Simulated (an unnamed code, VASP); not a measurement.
# Two plane-wave programs on IrRu2

```xyz
3
Lattice="2.7060 0.0000 0.0000 -1.3530 2.3434 0.0000 0.0000 0.0000 6.6416" Properties=species:S:1:pos:R:3 pbc="T T T"
Ru    0.0000    1.5623    4.3946
Ru    1.3530    0.7811    2.2470
Ir    0.0000    0.0000    0.0000
```

Alike in both runs: task relaxation of cell and atoms; functional PBE; k mesh 18 × 18 × 8; occupations fermi-dirac, width 0.15 eV; no spin polarisation.

|  | VASP | unnamed code |
| --- | --- | --- |
| version | VASP 6.6.1 | unnamed code |
| potentials or method | VASP PAW PBE potentials, release 64 (Ru_pv, Ir) | scalar-relativistic, plane waves, PAW |
| plane-wave cutoff (eV) | 500 | 420 |
| valence electrons in the cell | 37 | 49 |

```tsv
	VASP	unnamed code	unnamed code less VASP
gap on the k mesh at the Fermi level, each at its own relaxed structure (eV)	none	none	-
relaxed volume (Å³/atom)	14.07	14.07	-0.004
relaxed length of the cell vector where the two differ most in proportion (Å)	6.646	6.646	-0.0007
```

A gap of «none» marks a metal or a gap that the smearing closes. VASP's potentials hold 37 valence electrons a cell and the unnamed code's 49, so a difference there can come from the potentials and not from the codes.

Neither program's run includes spin-orbit coupling. Noted on VASP's run: too few bands were computed for a metal, which may touch its energy and stress.

How long it took:

|  | VASP | unnamed code |
| --- | --- | --- |
| wall time | not given | 32 s |
| run on | 1 core | 1 thread |
| processor | virtual AMD Turin | Intel Xeon 6975P-C (Granite Rapids) |
| launch command | `mpirun -np 1 vasp_std > vasp.out` | `dft run input.yaml --threads 1 --pin off --max-ram 3072MiB --backend cpu --events-out ev --progress --plain --runs-dir out` |

Each run was timed once on a shared host, so it is rough. The unnamed code's time covers its whole relaxation, of 4 steps. The unnamed code was a development build. These times show the scale of the cost.

Refining the calculation:

There is a warning in the output of the VASP run above:

```
Your highest band is occupied at some k-points! Unless you are
performing a calculation for an insulator or semiconductor, without
unoccupied bands, you have included TOO FEW BANDS!! Please increase
the parameter NBANDS in file INCAR to ensure that the highest band
is unoccupied at all k-points. It is always recommended to include
a few unoccupied bands to accelerate the convergence of
molecular-dynamics runs (even for insulators or semiconductors),
since the presence of unoccupied bands improves wavefunction
prediction and helps to suppress 'band-crossings'.
```

With 22 bands the highest one wasn't always empty. A run without an empty band can't tell whether further states should be occupied, and if they should, its results are off.

So the calculation was run again with this line in the INCAR, and nothing else changed:

```
NBANDS = 31
```

The warning no longer appears.

|  | first run | second run |
| --- | --- | --- |
| relaxed volume per atom (Å³) | 14.07 | 14.07 |
| relaxed length of the third cell vector (Å) | 6.646 | 6.646 |

Here the values hardly move, which could only be known by checking.

Both runs used VASP 6.6.1, the later one in a build with local bug fixes.
